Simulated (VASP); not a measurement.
Wanted: the native input for a VASP 6.6.1 run.

```
Task                   : single point
Functional             : PBE
Potentials or basis    : VASP PAW PBE potentials, release 64 (Eu, K_sv)
Cutoff                 : 520 eV
k mesh                 : 5 × 5 × 5
Occupations            : fermi-dirac, width 0.05 eV
Spin                   : collinear spin, ferromagnetic start
Starting moments       : [7.0, 7.0, 7.0, 0.0] μB
Dipole correction      : no
Further INCAR settings : ALGO = Normal; EDIFF = 1e-06; NBANDS = 42
```

The structure of KEu3 lies in POSCAR:

```
KEu3
1.0
    0.0000000000      4.7266530534      4.7266530534
    4.7266530534      0.0000000000      4.7266530534
    4.7266530534      4.7266530534      0.0000000000
Eu K
3 1
Direct
    0.5000000000      0.5000000000      0.5000000000
    0.7500000000      0.7500000000      0.7500000000
    0.2500000000      0.2500000000      0.2500000000
    0.0000000000      0.0000000000      0.0000000000
```

These files were run (other wordings do the same):

INCAR

```
PREC = Accurate ; ENCUT = 520
EDIFF = 1E-6 ; ISMEAR = -1
SIGMA = 0.05 ; LREAL = False
LASPH = True ; NELM = 150
ALGO = Normal ; ISIF = 2
LWAVE = False ; LCHARG = False
ISPIN = 2 ; MAGMOM = 7 7 7 0
LORBIT = 11 ; LMAXMIX = 6
GGA = PE ; NBANDS = 42
```

KPOINTS

```
Automatic mesh
0
Gamma
  5 5 5
```

Potentials or basis: VASP PAW PBE potentials, release 64 (Eu, K_sv).

Run with:

```sh
$ cat potpaw_PBE.64/Eu/POTCAR potpaw_PBE.64/K_sv/POTCAR > POTCAR
$ mpirun -np 1 vasp_std > vasp.out
```

It gave:

```json
{
 "Pressure": "-0.8 GPa",
 "Net moment": "22.36 μB per cell",
 "Site moments": "Eu +6.74; K +0.01 μB",
 "Valence electrons inside the program's atomic spheres": "Eu 14.74, 14.73 (equal values listed once); K 7.56"
}
```

Caveat: the highest band isn't always empty, so the run may have too few bands.

It took 19 min on 1 thread of Intel(R) Xeon(R) Platinum 8488C (Sapphire Rapids) (shared host), peak memory 0.53 GiB.

Follow-up:

The output of the VASP run above holds a warning:

```
Your highest band is occupied at some k-points! Unless you are
performing a calculation for an insulator or semiconductor, without
unoccupied bands, you have included TOO FEW BANDS!! Please increase
the parameter NBANDS in file INCAR to ensure that the highest band
is unoccupied at all k-points. It is always recommended to include
a few unoccupied bands to accelerate the convergence of
molecular-dynamics runs (even for insulators or semiconductors),
since the presence of unoccupied bands improves wavefunction
prediction and helps to suppress 'band-crossings'.
```

With 42 bands the highest one wasn't always empty. A run without an empty band can't tell whether further states should be occupied, and if they should, its results are off.

So the calculation was run again with this line in the INCAR, all else as before:

```
NBANDS = 59
```

The warning no longer appears.

|  | first run | second run |
| --- | --- | --- |
| size of the cell's net moment (μB) | 22.36 | 22.37 |

Here the values hardly move, which could only be known by checking.

Both runs used VASP 6.6.1, the later one in a build with local bug fixes. The second took 7.5 min on one core of an Intel Xeon 6975P-C, on a shared host.
